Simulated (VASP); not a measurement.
# Ru (P6_3/mmc) in VASP: further runs

Runs on Ru. Level: PBEsol. Tasks: vibrations by perturbation theory, elastic constants.

All numbers are computed with VASP 6.6.1; they aren't measurements. Logs are shortened: lines on timing, memory, paths and dates and some standing lists are left out, and cuts for length are marked.

**1. The cell of the first run**

It takes space group P6_3/mmc (No. 194, hexagonal). Conventional cell: a = 2.710 Å, b = 2.710 Å, c = 4.277 Å, α = 90.00°, β = 90.00°, γ = 120.00°. Ru (site symmetry -6m2) has 12 Ru at 2.65 to 2.71 Å within 3.5 Å.

**2. Vibrations by perturbation theory, PBEsol (13.61 Å³/atom)**

INCAR

```
ALGO = Normal
EDIFF = 1E-8
ENCUT = 520
GGA = PS
IBRION = 8
ISIF = 2
ISMEAR = -1
LASPH = T
LCHARG = T
LREAL = F
LWAVE = F
NELM = 80
NSW = 1
PREC = Accurate
SIGMA = 0.15
```

KPOINTS

```
k-points
0
Gamma
  18 18 10
```

POSCAR

```
Ru
1.0
    2.7103328419      0.0000000000      0.0000000000
   -1.3551664209      2.3472170938      0.0000000000
    0.0000000000      0.0000000000      4.2773321328
Ru
2
Direct
    0.3333333333      0.6666666667      0.2500000000
    0.6666666667      0.3333333333      0.7500000000
```

Potentials or basis: VASP PAW PBE potentials, release 64 (Ru_pv).

Launch:

```
> cat potpaw_PBE.64/Ru_pv/POTCAR > POTCAR
> mpirun -np 1 vasp_std > vasp.out
```

OUTCAR:

```text
EDIFF = 1E-8
   ENCUT = 520
   GGA = PS
   IBRION = 8
   ISIF = 2
   ISMEAR = -1
   LASPH = T
   LREAL = F
   NELM = 80
   NSW = 1
   PREC = Accurate

 ion  position               nearest neighbor table
   1  0.333  0.667  0.250-   2 2.65   2 2.65   2 2.65   2 2.65   2 2.65   2 2.65
   2  0.667  0.333  0.750-   1 2.65   1 2.65   1 2.65   1 2.65   1 2.65   1 2.65

  LATTYP: Found a hexagonal cell.
 ALAT       =     2.7103328419
 C/A-ratio  =     1.5781575114

  Lattice vectors:

 A1 = (   2.7103328419,   0.0000000000,   0.0000000000)
 A2 = (  -1.3551664209,   2.3472170938,   0.0000000000)
 A3 = (   0.0000000000,   0.0000000000,   4.2773321328)

Analysis of symmetry for initial positions (statically):
=====================================================================
 Subroutine PRICEL returns:
 Original cell was already a primitive cell.

 Routine SETGRP: Setting up the symmetry group for a
 hexagonal supercell.

 Subroutine GETGRP returns: Found 24 space group operations
 (whereof 12 operations were pure point group operations)
 out of a pool of 24 trial point group operations.

The static configuration has the point symmetry D_3d.
 The point group associated with its full space group is D_6h.

Analysis of symmetry for dynamics (positions and initial velocities):
=====================================================================
 Subroutine PRICEL returns:
 Original cell was already a primitive cell.

 Routine SETGRP: Setting up the symmetry group for a
 hexagonal supercell.

 Subroutine GETGRP returns: Found 24 space group operations
 (whereof 12 operations were pure point group operations)
 out of a pool of 24 trial point group operations.

The dynamic configuration has the point symmetry D_3d.
 The point group associated with its full space group is D_6h.

[... 666 lines left out ...]
  Total       -1.1189184     -1.1189184     -1.1156919     -0.0000000      0.0000000     -0.0000000
  in kB      -65.8809952    -65.8809952    -65.6910222     -0.0000000      0.0000000     -0.0000000
  external PRESSURE =     -65.8176709 kB  Pullay stress =       0.0000000 kB

 VOLUME and BASIS-vectors are now :
 -----------------------------------------------------------------------------
  energy-cutoff  :      520.00
  volume of cell :       27.21
      direct lattice vectors                 reciprocal lattice vectors
     2.710332842  0.000000000  0.000000000     0.368958375  0.213018217  0.000000000
    -1.355166421  2.347217094  0.000000000     0.000000000  0.426036434  0.000000000
     0.000000000  0.000000000  4.277332133     0.000000000  0.000000000  0.233790589

 POSITION                                       TOTAL-FORCE (eV/Angst)
 -----------------------------------------------------------------------------------
     -0.00000      1.56481      1.06933         0.000000     -0.000000      0.000000
      1.35517      0.78241      3.20800        -0.000000      0.000000      0.000000
 -----------------------------------------------------------------------------------
    total drift:                                0.000000     -0.000000      0.000000

  FREE ENERGIE OF THE ION-ELECTRON SYSTEM (eV)
  ---------------------------------------------------
  free  energy   TOTEN  =       -20.3905579990 eV

  energy  without entropy=      -20.2659520059  energy(sigma->0) =      -20.32825500

[... ionic steps 2 to 3 ...]

--------------------------------------- Ionic step        4  -------------------------------------------

------------------------ aborting loop because EDIFF is reached ----------------------------------------

[... ionic steps 5 to 5 ...]

--------------------------------------- Ionic step        6  -------------------------------------------

 Free energy of the ion-electron system (eV)
  ---------------------------------------------------
  ---------------------------------------------------
  free energy    TOTEN  =        -0.74182663 eV

  energy without entropy =       -0.74182663

------------------------ aborting loop because EDIFF is reached ----------------------------------------

 INTERNAL STRAIN TENSOR  FOR ION    1  DIRECTION 3   (eV/Angst):
 -----------------------------------------------------------------------------
    -0.06064 -0.00000  0.00000
    -0.00000 -0.06064 -0.00000
     0.00000 -0.00000  0.12790

 INTERNAL STRAIN TENSOR FOR ION    2 for displacements in x,y,z  (eV/Angst):
          X           Y           Z          XY          YZ          ZX
  --------------------------------------------------------------------------------
  x     0.00000    -0.00000    -0.00000     2.65022     0.00000     0.00000
  y     2.65022    -2.65022    -0.00000    -0.00000     0.00000     0.00000
  z     0.00000     0.00000    -0.00000     0.00000    -0.00000    -0.00000

 SECOND DERIVATIVES (NOT SYMMETRIZED)
 ------------------------------------
               1X          1Y          1Z          2X          2Y          2Z
  1X    -6.999123   -0.000000    0.000000    6.999123    0.000000    0.000000
  1Y    -0.000000   -6.999123    0.000000    0.000000    6.999123    0.000000
  1Z     0.000000   -0.000000  -11.464511    0.000000    0.000000   11.464511
  2X     6.999123    0.000000    0.000000   -6.999123   -0.000000    0.000000
  2Y     0.000000    6.999123    0.000000   -0.000000   -6.999123    0.000000
  2Z     0.000000    0.000000   11.464511    0.000000   -0.000000  -11.464511

 Eigenvectors and eigenvalues of the dynamical matrix
 ----------------------------------------------------

   1 f  =    7.446160 THz    46.785602 2PiTHz  248.377159 cm-1    30.794829 meV
             X         Y         Z           dx          dy          dz
     -0.000000  1.564811  1.069333     0.000000    0.000000    0.707107
      1.355166  0.782406  3.207999     0.000000    0.000000   -0.707107
[... 21 lines left out ...]
   6 f  =    0.000000 THz     0.000000 2PiTHz    0.000001 cm-1     0.000000 meV
             X         Y         Z           dx          dy          dz
     -0.000000  1.564811  1.069333    -0.097107   -0.548776    0.435219
      1.355166  0.782406  3.207999    -0.097107   -0.548776    0.435219

--------------------------------------------------------------------------------------------------------

 ELASTIC MODULI CONTR FROM IONIC RELAXATION (kBar)
 Direction    XX          YY          ZZ          XY          YZ          ZX
 --------------------------------------------------------------------------------
 XX         -59.0855     59.0855      0.0000     -0.0000      0.0000      0.0000
 YY          59.0855    -59.0855     -0.0000     -0.0000      0.0000      0.0000
 ZZ           0.0000     -0.0000     -0.0000      0.0000     -0.0000     -0.0000
 XY          -0.0000     -0.0000      0.0000    -59.0855      0.0000      0.0000
 YZ           0.0000      0.0000     -0.0000      0.0000     -0.0000     -0.0000
 ZX           0.0000      0.0000     -0.0000      0.0000     -0.0000     -0.0000
 --------------------------------------------------------------------------------
```

stdout:

```text
POSCAR found type information on POSCAR Ru
 POSCAR found :  1 types and       2 ions
 scaLAPACK will be used
 -----------------------------------------------------------------------------
|                                                                             |
|                                                                             |
|     You enforced a specific xc type in the INCAR file but a different [...] |
[... 26 lines left out ...]
 Linear response reoptimize wavefunctions to high precision
 Linear response DOF=           2
 Linear response progress:
 first order change of Fermi-energy   0.89269E-07
 force on displaced ion       1 direction 1 :  -6.999   0.000   0.000
 Linear response progress:
 first order change of Fermi-energy   0.10501E-03
 force on displaced ion       1 direction 3 :   0.000   0.000 -11.465
 Linear response finished
```

Run time: 30 min. Hardware: 1 thread of AMD EPYC 7R13, shared host; peak memory 0.91 GiB.

What came out:

* Highest phonon frequency at Γ: 248 cm⁻¹

Phonon frequencies in cm⁻¹ (negative: imaginary):
```tsv
q point	frequencies
(0.000, 0.000, 0.000)	0 0 0 194 194 248
```

Caveat: the cell stands under pressure or tension, which shifts response properties; the PAW data sets were made with another functional, which shifts forces and pressure a little.

**3. Elastic constants, PBEsol**

This run uses another cell than the first one, of 13.23 Å³/atom.

INCAR

```
SYSTEM = Ru
  PREC = Accurate
  ENCUT = 600
  EDIFF = 1E-8
  ISMEAR = -1
  SIGMA = 0.15
  LREAL = .False.
  LASPH = .True.
  NELM = 60
  ALGO = Normal
  ISIF = 3
  LWAVE = .False.
  LCHARG = .False.
  GGA = PS
  NBANDS = 21
  IBRION = 6
  NFREE = 2
  POTIM = 0.015
  NSW = 1
```

KPOINTS

```
Automatic mesh
0
Gamma
  18 18 10
  0 0 0
```

POSCAR

```
Ru
1.0
    2.6836840487      0.0000000000      0.0000000000
   -1.3418420243      2.3241385619      0.0000000000
    0.0000000000      0.0000000000      4.2406797170
Ru
2
Direct
    0.3333333333      0.6666666667      0.2500000000
    0.6666666667      0.3333333333      0.7500000000
```

Potentials or basis: VASP PAW PBE potentials, release 64 (Ru_pv).

Launch:

```
> cat potpaw_PBE.64/Ru_pv/POTCAR > POTCAR
> mpirun -np 1 vasp_std > vasp.out
```

OUTCAR:

```text
SYSTEM = Ru
   PREC = Accurate
   ENCUT = 600
   EDIFF = 1E-8
   ISMEAR = -1
   LREAL = .False.
   LASPH = .True.
   NELM = 60
   ISIF = 3
   GGA = PS
   IBRION = 6
   NFREE = 2
   POTIM = 0.015
   NSW = 1

 ion  position               nearest neighbor table
   1  0.333  0.667  0.250-   2 2.63   2 2.63   2 2.63   2 2.63   2 2.63   2 2.63
   2  0.667  0.333  0.750-   1 2.63   1 2.63   1 2.63   1 2.63   1 2.63   1 2.63

  LATTYP: Found a hexagonal cell.
 ALAT       =     2.6836840487
 C/A-ratio  =     1.5801710038

  Lattice vectors:

 A1 = (   2.6836840487,   0.0000000000,   0.0000000000)
 A2 = (  -1.3418420243,   2.3241385619,   0.0000000000)
 A3 = (   0.0000000000,   0.0000000000,   4.2406797170)
[... 1009 lines left out ...]
  --------------------------------------------------------------------------------
  x     0.00000    -0.00000     0.00000     3.06716     0.00000     0.00000
  y     3.06716    -3.06716    -0.00000    -0.00000     0.00000     0.00000
  z     0.00000    -0.00000     0.00000    -0.00000     0.00000     0.00000

 Eigenvectors and eigenvalues of the dynamical matrix
 ----------------------------------------------------

   1 f  =    8.096276 THz    50.870405 2PiTHz  270.062714 cm-1    33.483494 meV
             X         Y         Z           dx          dy          dz
     -0.000000  1.549426  1.060170     0.000000    0.000000    0.707107
      1.341842  0.774713  3.180510    -0.000000    0.000000   -0.707107
[... 11 lines left out ...]
   4 f  =    0.000000 THz     0.000001 2PiTHz    0.000004 cm-1     0.000000 meV
             X         Y         Z           dx          dy          dz
     -0.000000  1.549426  1.060170     0.000000    0.093945   -0.700838
      1.341842  0.774713  3.180510     0.000000    0.093945   -0.700838

   5 f/i=    0.000000 THz     0.000000 2PiTHz    0.000000 cm-1     0.000000 meV
             X         Y         Z           dx          dy          dz
     -0.000000  1.549426  1.060170     0.707107    0.000051    0.000007
      1.341842  0.774713  3.180510     0.707107    0.000051    0.000007

   6 f/i=    0.000000 THz     0.000000 2PiTHz    0.000001 cm-1     0.000000 meV
             X         Y         Z           dx          dy          dz
     -0.000000  1.549426  1.060170     0.000051   -0.700838   -0.093945
      1.341842  0.774713  3.180510     0.000051   -0.700838   -0.093945

--------------------------------------------------------------------------------------------------------

 ELASTIC MODULI CONTR FROM IONIC RELAXATION (kBar)
 Direction    XX          YY          ZZ          XY          YZ          ZX
 --------------------------------------------------------------------------------
 XX         -74.9565     74.9565      0.0000     -0.0000     -0.0000      0.0000
 YY          74.9565    -74.9565     -0.0000     -0.0000      0.0000      0.0000
 ZZ           0.0000     -0.0000     -0.0000     -0.0000     -0.0000      0.0000
 XY          -0.0000     -0.0000     -0.0000    -74.9565      0.0000      0.0000
 YZ          -0.0000      0.0000     -0.0000      0.0000     -0.0000      0.0000
 ZX           0.0000      0.0000      0.0000      0.0000      0.0000      0.0000
 --------------------------------------------------------------------------------

 TOTAL ELASTIC MODULI (kBar)
 Direction    XX          YY          ZZ          XY          YZ          ZX
 --------------------------------------------------------------------------------
 XX        6443.6436   2110.6001   1985.3707      0.0000     -0.0000      0.0000
 YY        2110.6001   6443.6436   1985.3707      0.0000      0.0000      0.0000
 ZZ        1985.3707   1985.3707   7226.0389      0.0000     -0.0000      0.0000
 XY           0.0000      0.0000      0.0000   2166.5217      0.0000      0.0000
 YZ           0.0000     -0.0000     -0.0000     -0.0000   2061.7416      0.0000
 ZX           0.0000      0.0000      0.0000     -0.0000      0.0000   2061.7414
 --------------------------------------------------------------------------------
```

stdout:

```text
POSCAR found type information on POSCAR Ru
 POSCAR found :  1 types and       2 ions
 scaLAPACK will be used
 -----------------------------------------------------------------------------
|                                                                             |
|                                                                             |
|     You enforced a specific xc type in the INCAR file but a different [...] |
|     I HOPE YOU KNOW WHAT YOU ARE DOING!                                     |
[... 32 lines left out ...]
 Finite differences progress:
 bond charge predicted
 Finite differences progress:
 bond charge predicted
 Finite differences progress:
 bond charge predicted
 Finite differences progress:
 bond charge predicted
 Finite differences progress:
 bond charge predicted
 Finite differences progress:
 bond charge predicted
 Finite differences progress:
```

Wall time 1.9 h (1 thread of Oxide Virtual Turin-like, shared host); peak memory 0.95 GiB.

What came out:

```yaml
Voigt_bulk_modulus: 362 GPa
Highest_phonon_frequency_at_Γ: 270 cm⁻¹
```

Phonon frequencies in cm⁻¹ (negative: imaginary):
```tsv
q point	frequencies
(0.000, 0.000, 0.000)	0 0 0 202 202 270
```

Elastic tensor in Voigt notation (GPa, in the Cartesian axes of the cell as first typed):
```
647 214 201   0   0   0
214 647 201   0   0   0
201 201 726   0   0   0
  0   0   0 206   0   0
  0   0   0   0 206   0
  0   0   0   0   0 217
```

Clamped-ion elastic tensor (GPa):
```
655 207 201   0   0   0
207 655 201   0   0   0
201 201 726   0   0   0
  0   0   0 206   0   0
  0   0   0   0 206   0
  0   0   0   0   0 224
```

Pressure term: the cell is under a pressure of 2.9 GPa, the mean of the first three numbers on OUTCAR's first "in kB" line. That line isn't among those quoted here. VASP's IBRION = 6 tables leave the pressure out of the nine constants of the upper-left block (C11, C12, …, C33). This is a convention, and it matters only for a stressed cell: the moduli and the test of stability need the slopes of stress against strain, which include it. So 2.9 GPa was added to those nine, and the others, such as C44, are unchanged. That makes C11 647 GPa in place of 644, and the Voigt bulk modulus 362 GPa in place of 359. The table in the OUTCAR excerpt is as VASP printed it.

Caveat: the cell is under stress, which shifts elastic constants; the PAW data sets were made with another functional, which shifts forces and pressure a little.

Checking the settings:

The output of one of the VASP runs behind these results (Ru, PBEsol, 18×18×10 mesh) holds a warning:

```
Your highest band is occupied at some k-points! Unless you are
performing a calculation for an insulator or semiconductor, without
unoccupied bands, you have included TOO FEW BANDS!! Please increase
the parameter NBANDS in file INCAR to ensure that the highest band
is unoccupied at all k-points. It is always recommended to include
a few unoccupied bands to accelerate the convergence of
molecular-dynamics runs (even for insulators or semiconductors),
since the presence of unoccupied bands improves wavefunction
prediction and helps to suppress 'band-crossings'.
```

With 18 bands the highest one wasn't always empty. A run without an empty band can't tell whether further states should be occupied, and if they should, its results are off.

The run was repeated with this line in the INCAR, all else as before:

```
NBANDS = 26
```

The warning no longer appears.

|  | first run | second run |
| --- | --- | --- |
| highest mode of the calculated cell (cm⁻¹) | 248 | 248 |

Here the values hardly move, which could only be known by checking.

Both runs used VASP 6.6.1, the later one in a build with local bug fixes. The second took 5.6 min on one core of an Intel Xeon 6975P-C, on a shared host.
